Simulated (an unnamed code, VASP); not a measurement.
# TiO2 in two plane-wave programs, part 2 of 2

One calculation is typed for both programs; each brings its own data sets. How far apart do they land? The cell is taken from a series of runs on this material, whose earlier steps may have relaxed, scaled, displaced or heated it; both programs get it as it stands.

VASP 6.6.1 and the unnamed code.

So far: Set-up; VASP: G0W0 gap, LDA.

### Step 3. The unnamed code: G0W0 gap, LDA

Level of this step: the unnamed code beside VASP: G0W0 on Kohn-Sham DFT, plane waves, LDA (unnamed code).

The unnamed code runs on its PAW soft_1 files.

The same cell, functional (in two slightly different forms) and mesh now go to the unnamed code, which takes its cutoff from its data sets.

input.yaml

```yaml
crystal:
  lattice:
    - [4.5226228022, 0.0, 0.0]
    - [0.0, 5.4920213428, 0.0]
    - [0.0, 0.0, 4.8846508757]
  atoms:
    - { symbol: Ti, position: [0.5, 0.6733415454, 0.75] }
    - { symbol: Ti, position: [0.0, 0.8266584546, 0.25] }
    - { symbol: Ti, position: [0.5, 0.3266584546, 0.25] }
    - { symbol: Ti, position: [0.0, 0.1733415454, 0.75] }
    - { symbol: O, position: [0.7273856086, 0.6200650065, 0.082036977] }
    - { symbol: O, position: [0.2273856086, 0.8799349935, 0.917963023] }
    - { symbol: O, position: [0.7726143914, 0.8799349935, 0.582036977] }
    - { symbol: O, position: [0.2726143914, 0.6200650065, 0.417963023] }
    - { symbol: O, position: [0.7273856086, 0.3799349935, 0.582036977] }
    - { symbol: O, position: [0.2273856086, 0.1200650065, 0.417963023] }
    - { symbol: O, position: [0.7726143914, 0.1200650065, 0.082036977] }
    - { symbol: O, position: [0.2726143914, 0.3799349935, 0.917963023] }
kpoints:
  mp_grid: { grid: [4, 2, 4] }
hamiltonian:
  xc: lda
  pseudopotentials: { kind: paw, paw: { folder: soft_1 }, xc_functional: pbe }
scf:
  occupations: { method: fixed }
gw:
  n_empty_bands: 463
  ecut_chi: 140
  qp_bands: [v4, c4]
  qp_kpoints: band_edges
  screening: { model: contour_deformation }
```

Command:

```bash
dft run input.yaml --threads 2 --pin off --max-ram 92160MiB --backend cuda --events-out ev --progress --plain --runs-dir out --devices 1 --max-vram 13GiB
```

Numbers of over 12 decimals in the logs are rounded to 6 here.

What it wrote:

```text
GPUs: using 1 of 1 available (devices: 1).
Engine: dft, x86_64-unknown-linux-gnu
Pseudopotentials: kind: paw
Pseudopotential: Ti, paw, valence charge 12, recommended cutoff 420 eV (normal), soft_1/Ti.paw
Pseudopotential: O, paw, valence charge 6, recommended cutoff 420 eV (normal), soft_1/O.paw
Functional definition: SPW92
  exchange = slater_x
  correlation = pw_c
device memory: the entry about to start is reckoned to put 1.8 GiB on a device that reports 33.6 GiB free (of which the cap on the GPU budget leaves the run 13.0 GiB)
GPU FFT provider: cuFFT
GPU libraries: cuBLAS 13.8.2, cuFFT 12.4.0, cuSOLVER 12.3.4
Crystal: 12 atoms, lattice volume = 121.327 Å³
Basis set: ecut = 420 eV, 2381 PW (Γ)
Bands: 60, of which v1, the nominal top of the filled ones, is band 48 counted from 1 (47 counted from 0)
Symmetry: 8 space group operations
Space group: Pbcn (ITA 60), of the structure as read, at distance tolerance 5.0e-5 Å
k-points: 18 of 32
Non-local potential: Ti, projectors of the file, l = 0: 3, l = 1: 2, l = 2: 3, l = 3: 1
Non-local potential: O, projectors of the file, l = 0: 2, l = 1: 2, l = 2: 1
PAW form: soft (Blöchl's): semilocal exchange-correlation on the pseudo side does not see the compensation charge
PAW frozen core: Ti, regenerated for the run's functional, and the local potential with it (the file was generated under x = pbe(κ = 0.804, μ = 0.219515), c = pbe(β = 0.066725))
PAW frozen core: O, regenerated for the run's functional, and the local potential with it (the file was generated under x = pbe(κ = 0.804, μ = 0.219515), c = pbe(β = 0.066725))
PAW one-centre angular grid: Ti, 590 points (default); XC on 64 Gauss nodes
PAW one-centre angular grid: O, 110 points (default); XC on 64 Gauss nodes
Initial density: superposition of atomic densities (chi_scale 0.1, normalization cell, long waves kept (reshape's long-wave potential 0.00 eV rms))
Initial wavefunctions: pseudopotential atomic-orbital guess
GPU buffer pool allocated for 46080 grid points (all kernels)
GPU transforms: local potential and band sums: pruned to the plane-wave sphere, on 32×40×36
Functional: x = slater, c = lda
SCF iter   1: F=—  HF=-14261.372794 eV  |F-HF|=—  |Δ(HF+E_count)|=         —  Δρ=5.49e-2  dr2=3.18e0  ethr=3.10e-3  ⟨swp⟩=3.1  Hψ=3081  notcnv=0  defer=119
preconditioner: auto → Resta (q_TF=auto, 2.624 Å⁻¹)  ε∞=8.8  [insulator: Δε(μ)=2.652 eV  Ē_g=9.682 eV  n_scr=30 (ndim 8)  ℏωp=27.0 eV  f_vac=0.000  ε∞_Penn≈8.8]
SCF iter   2: F=—  HF=-14261.094687 eV  |F-HF|=—  |Δ(HF+E_count)|=   2.78e-1  Δρ=3.27e-2  dr2=9.85e-1  ethr=3.10e-3  ⟨swp⟩=2.7  Hψ=1800  notcnv=0  defer=128
SCF iter   3: F=—  HF=-14260.990173 eV  |F-HF|=—  |Δ(HF+E_count)|=   1.05e-1  Δρ=2.08e-2  dr2=5.41e-1  ethr=1.03e-3  ⟨swp⟩=2.0  Hψ=1482  notcnv=0  defer=124
SCF iter   4: F=—  HF=-14260.892357 eV  |F-HF|=—  |Δ(HF+E_count)|=   9.78e-2  Δρ=4.02e-3  dr2=1.88e-2  ethr=5.64e-4  ⟨swp⟩=2.0  Hψ=1589  notcnv=0  defer=125
SCF iter   5: F=—  HF=-14260.892961 eV  |F-HF|=—  |Δ(HF+E_count)|=   6.04e-4  Δρ=1.25e-3  dr2=2.36e-3  ethr=1.96e-5  ⟨swp⟩=2.7  Hψ=1440  notcnv=0  defer=172
SCF iter   6: F=—  HF=-14260.892946 eV  |F-HF|=—  |Δ(HF+E_count)|=   1.49e-5  Δρ=2.52e-4  dr2=6.39e-5  ethr=2.46e-6  ⟨swp⟩=2.0  Hψ=1436  notcnv=0  defer=174
SCF iter   7: F=—  HF=-14260.892952 eV  |F-HF|=—  |Δ(HF+E_count)|=   5.68e-6  Δρ=3.81e-5  dr2=1.81e-6  ethr=6.66e-8  ⟨swp⟩=2.0  Hψ=1429  notcnv=0  defer=118
SCF iter   8: F=-14260.892952 eV  HF=-14260.892952 eV  |F-HF|=3.17e-8  |Δ(HF+E_count)|=   8.79e-8  Δρ=7.70e-6  dr2=6.06e-8  ethr=1.04e-10  ⟨swp⟩=8.4  Hψ=4187  notcnv=0
SCF 1 converged in 8 iterations: F = -14260.892952 eV  dr2 = 6.06e-8
  greatest PAW one-centre occupation: 0.998 electrons in one spin orbital (limit 2), on the Ti atom at site 3 (counted from 0), in its partial waves of l = 0
device memory: the entry about to start is reckoned to put 2.1 GiB (of the 2.2 GiB reckoned in all, the device holds 0.1 GiB already) on a device that reports 33.5 GiB free (of which the cap on the GPU budget leaves the run 13.0 GiB)
NSCF: frozen V_eff on 18 k-points
the band table was solved once the SCF had ended and its energy, with any forces and stress, was formed, with the checks that follow a solve (4125 applications of the Hamiltonian). They found nothing against the state; the energy, forces and stress were not computed again (output.eigenvalues in the input reference)
device memory: the entry about to start is reckoned to put 3.6 GiB on a device that reports 33.6 GiB free (of which the cap on the GPU budget leaves the run 13.0 GiB)
NSCF: frozen V_eff on 18 k-points
G₀W₀ screening: q 1/18
[... further progress lines ...]
SCF converged after 8 iterations
Free energy (F): -14260.892952 eV
Harris-Foulkes:  -14260.892952 eV  (|F-HF|=3.17e-8)
Internal energy: -14260.892952 eV  (E = F + TS)
E sigma→0 (E₀):  -14260.892952 eV
Fermi energy:    8.744945 eV
--- Per-component energies (eV) ---
  E_band       = -762.375314
[...]
4    51     11.8244   -13.9462    -7.2827   -22.6908  0.7092    13.3454    13.2863  root
     4    52     11.8244   -13.9462    -7.2827   -22.6908  0.7092    13.3454    13.2863  root
     5    45      8.2862   -25.5037     4.4853   -20.8897  0.7105     8.1572     8.1575  root
     5    46      8.2862   -25.5037     4.4853   -20.8897  0.7105     8.1572     8.1575  root
     5    47      8.2862   -25.5037     4.4853   -20.8897  0.7105     8.1572     8.1575  root
     5    48      8.2862   -25.5037     4.4853   -20.8897  0.7105     8.1572     8.1575  root
     5    49     11.6450   -13.9146    -7.0739   -22.4355  0.7144    13.1455    13.0921  root
     5    50     11.6450   -13.9146    -7.0739   -22.4355  0.7144    13.1455    13.0921  root
     5    51     11.6450   -13.9146    -7.0739   -22.4355  0.7144    13.1455    13.0921  root
     5    52     11.6450   -13.9146    -7.0739   -22.4355  0.7144    13.1455    13.0921  root
     6    45      8.0024   -25.7300     4.2350   -21.4126  0.7158     7.9200     7.9202  root
     6    46      8.1893   -25.2977     4.6058   -20.5399  0.7083     8.0369     8.0373  root
     6    47      8.3484   -25.2299     4.0480   -21.1303  0.7123     8.2968     8.2968  root
     6    48      8.6047   -25.6173     4.4098   -21.1031  0.7119     8.5001     8.5003  root
     6    49     11.5294   -13.6737    -6.9992   -22.1360  0.7208    13.0432    12.9924  root
     6    50     11.5903   -13.5637    -7.3707   -22.4337  0.7155    13.1473    13.0896  root
     6    51     11.5944   -13.7579    -7.2362   -22.4857  0.7163    13.1427    13.0860  root
     6    52     11.8859   -13.8538    -7.3529   -22.6691  0.7075    13.4069    13.3483  root
     7    45      7.9647   -25.4789     4.2927   -21.0852  0.7125     7.8635     7.8637  root
     7    46      8.0460   -25.5215     4.3157   -21.0868  0.7162     7.9268     7.9271  root
     7    47      8.3741   -25.6312     4.5457   -20.9568  0.7104     8.2451     8.2454  root
     7    48      8.5443   -25.7276     4.5439   -21.0593  0.7107     8.4196     8.4199  root
     7    49     11.5654   -13.8654    -6.9824   -22.3144  0.7198    13.0838    13.0320  root
     7    50     11.6268   -13.6501    -7.1428   -22.2505  0.7165    13.1382    13.0844  root
[...]
17    45      7.8969   -25.3174     4.5029   -20.6750  0.7089     7.7570     7.7574  root
    17    46      7.8969   -25.3174     4.5029   -20.6750  0.7089     7.7570     7.7574  root
    17    47      7.8969   -25.3174     4.5029   -20.6750  0.7089     7.7570     7.7574  root
    17    48      7.8969   -25.3174     4.5029   -20.6750  0.7089     7.7570     7.7574  root
    17    49     11.7651   -13.9955    -6.9862   -22.4236  0.7152    13.2604    13.2070  root
    17    50     11.7651   -13.9955    -6.9862   -22.4236  0.7152    13.2604    13.2070  root
    17    51     11.7651   -13.9955    -6.9862   -22.4236  0.7152    13.2604    13.2070  root
    17    52     11.7651   -13.9955    -6.9862   -22.4236  0.7152    13.2604    13.2070  root
```

The job ended after 34 s (1 × NVIDIA H100 80GB HBM3 (shared by up to 6 runs) with 2 threads of AMD EPYC 7R13 (Zen 3), shared host; peak memory 2.1 GiB).

### Step 4. Differences

Known differences besides the potentials themselves: the two LDA forms differ slightly; fixed occupations in the unnamed code, narrow Gaussian smearing in VASP; the cutoff is 420 eV in the unnamed code and 440 eV in VASP; VASP's log shows a relativistic correction to its local exchange, the unnamed code's none; the unnamed code integrates over frequency by contour deformation, VASP on a grid of NOMEGA points. Total energies have different zeros and are not compared.

Compared:

```csv
quantity,unnamed code,VASP,difference
G0W0 gap on the mesh (eV),4.13,4.24,-0.11
Kohn-Sham gap under it (eV),2.59,2.58,+0.01
```

### Step 5. What came out

```yaml
difference_in_g0w0_gap_on_the_mesh_g0w0_gap_lda: -0.11 eV
```

The difference in G0W0 gap on the mesh is -0.11 eV (G0W0 gap, LDA). Such differences can come from data sets, numerical settings and the points named under the comparisons, not from the functional's error against experiment.

### Correction: the frequency grid was too coarse

The run discussed here is from an earlier part, so its input isn't shown above.

VASP gave no warning about it, but the frequency grid of VASP's G0W0 run is coarse. The input set NOMEGA = 64 and nothing else about the grid, which reaches 401 eV with a spacing of 1.00 eV near 10 eV. A coarse grid also brings a wide broadening, because the default CSHIFT goes as OMEGAMAX/NOMEGA, and that shifts the quasiparticle levels.

The rerun takes more frequencies, sets the end of the grid's dense part (OMEGAMAX), and fixes CSHIFT so that grid and broadening can be tested one at a time. After a fresh ground state and empty bands, the GW step runs with these changes:

```diff
-NOMEGA = 64
+NOMEGA = 384
+MAXMEM = 1400
+OMEGAMAX = 30
+CSHIFT = 0.2
```

MAXMEM only caps each rank's memory. The series that tests it:

| run | NOMEGA | OMEGAMAX (eV) | CSHIFT (eV) | spacing near 10 eV (eV) | gap (eV) |
| --- | --- | --- | --- | --- | --- |
| first run | 64 | default | default | 1.00 | 4.240 |
| the same again | 64 | default | default | 1.00 | 4.240 |
| test | 192 | 30 | 0.4 | 0.31 | 4.150 |
| test | 192 | 30 | 0.2 | 0.31 | 4.125 |
| rerun | 384 | 30 | 0.2 | 0.15 | 4.136 |

Doubling the grid from 192 to 384 points moves the gap by 11 meV. Halving the broadening from 0.4 to 0.2 eV moves it by 25 meV. That leaves about 0.03 eV of doubt from the frequency integration. The first run was on 16 MPI ranks of Intel Xeon Platinum 8259CL at 2.50GHz (Skylake/Cascade Lake), shared host. The new runs used another build of VASP 6.6.1, on 32 MPI ranks of AMD EPYC (Zen 3) in a virtual machine, shared host.

The quasiparticle gap on this mesh is 4.14 eV, not 4.24 eV: the first grid put it 0.10 eV (3 %) too high. The GW correction to the starting gap is +1.55 eV in place of +1.66 eV. Anything else that rests on VASP's first quasiparticle levels still carries the first grid's error. Convergence in the bands, the response cutoff and the k mesh is a separate matter, which this test doesn't settle.

Beside the unnamed code, whose run is unchanged:

| quantity (eV) | unnamed code | VASP, first | VASP, rerun | difference, first | difference, rerun |
| --- | --- | --- | --- | --- | --- |
| G0W0 gap | 4.13 | 4.24 | 4.14 | -0.11 | 0.00 |

The two programs' G0W0 gaps were 0.11 eV apart, and now agree to 0.01 eV. Most of the first difference came from VASP's frequency grid.

[Lines on the potential files, build, host, timing and source positions are cut from VASP's logs without a mark.]

[Logs are printed without paths, hosts, clocks, repeated set-up lines and the standing remarks that a program may print on its own settings, such as how far it seeks lower states.]

[Hosts, paths, dates, database ids (printed as entryN), source tags and the programs' standing remarks are cut or masked in the printed files.]
